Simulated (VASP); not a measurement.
Runs of VASP 6.6.1 on MgCdO. The structure is that of space group P-6m2 (No. 187), or close to it. The cells are those of the table. 

| task | potentials or basis | cell | k mesh | cutoff (eV) | second run | gap on the mesh (eV) | pressure (GPa) |
| --- | --- | --- | --- | --- | --- | --- | --- |
| relaxation of cell and atoms | VASP PAW PBE potentials, release 64 (Mg_sv, Cd_sv_GW, O) | relaxed from a = 3.779, b = 3.779, c = 3.700 Å, angles 90.0, 90.0, 120.0°, 3 atoms | 6 × 6 × 6 | 600 | valence_matched | none | 0.1 |
| single point | VASP PAW PBE potentials, release 64 (Mg_sv, Cd_sv_GW, O) | a = 3.884, b = 3.884, c = 4.031 Å, angles 90.0, 90.0, 120.0°, 3 atoms | 12 × 12 × 12 | 600 | valence_matched | none | -0.5 |
| single point | VASP PAW PBE potentials, release 64 (Mg, Cd, O) | a = 3.779, b = 3.779, c = 3.700 Å, angles 90.0, 90.0, 120.0°, 3 atoms | 6 × 6 × 6 | 520 | - | none | 11.4 |
| single point | VASP PAW PBE potentials, release 64 (Mg_sv, Cd_sv_GW, O) | a = 3.779, b = 3.779, c = 3.700 Å, angles 90.0, 90.0, 120.0°, 3 atoms | 6 × 6 × 6 | 600 | valence_matched | none | (a) |
| single point | VASP PAW PBE potentials, release 64 (Mg, Cd, O) | a = 3.912, b = 3.912, c = 3.896 Å, angles 90.0, 90.0, 120.0°, 3 atoms | 6 × 6 × 6 | 520 | - | none | 0.6 |

Alike in all rows: level PBE; no spin polarisation; smearing gaussian 0.1 eV.

**Question.** Estimate the missing entries.

**Answer.** (a) 10.1.

Caveats: the cutoff is under 1.25 times the usual one of these potentials, so pressure, stress and relaxed cells hold a basis-set (Pulay) error (some runs).

A k mesh can miss the band edges, and the runs leave out spin-orbit coupling on Cd.

A gap of «none» marks levels without a gap at the run's occupations.

The runs don't all hold the same shells in valence.

Refining the calculation:

A setting needs another look in one of the VASP runs behind these results (MgCdO, PBE, 6×6×6 mesh, Mg_sv Cd_sv_GW). ENCUT = 600 eV leaves little margin over the default cutoff (ENMAX) of the Mg_sv potential. An incomplete basis shows most in the stress, where it acts as a false pressure (Pulay stress), and so also in a relaxed cell. The usual choice for stresses is about 1.3 times the largest ENMAX.

The run was repeated with this line in the INCAR, and nothing else changed:

```
ENCUT = 650
```

|  | first run | second run |
| --- | --- | --- |
| pressure (GPa) | 10.12 | 10.26 |

Here the values hardly move, which could only be known by checking.

Both runs used VASP 6.6.1, the later one in a build with local bug fixes that don't change this comparison. The second took 37 s on one core of an Intel Xeon Platinum 8375C, on a shared host.

The runs were launched with `mpirun -np 1 vasp_std > vasp.out`.
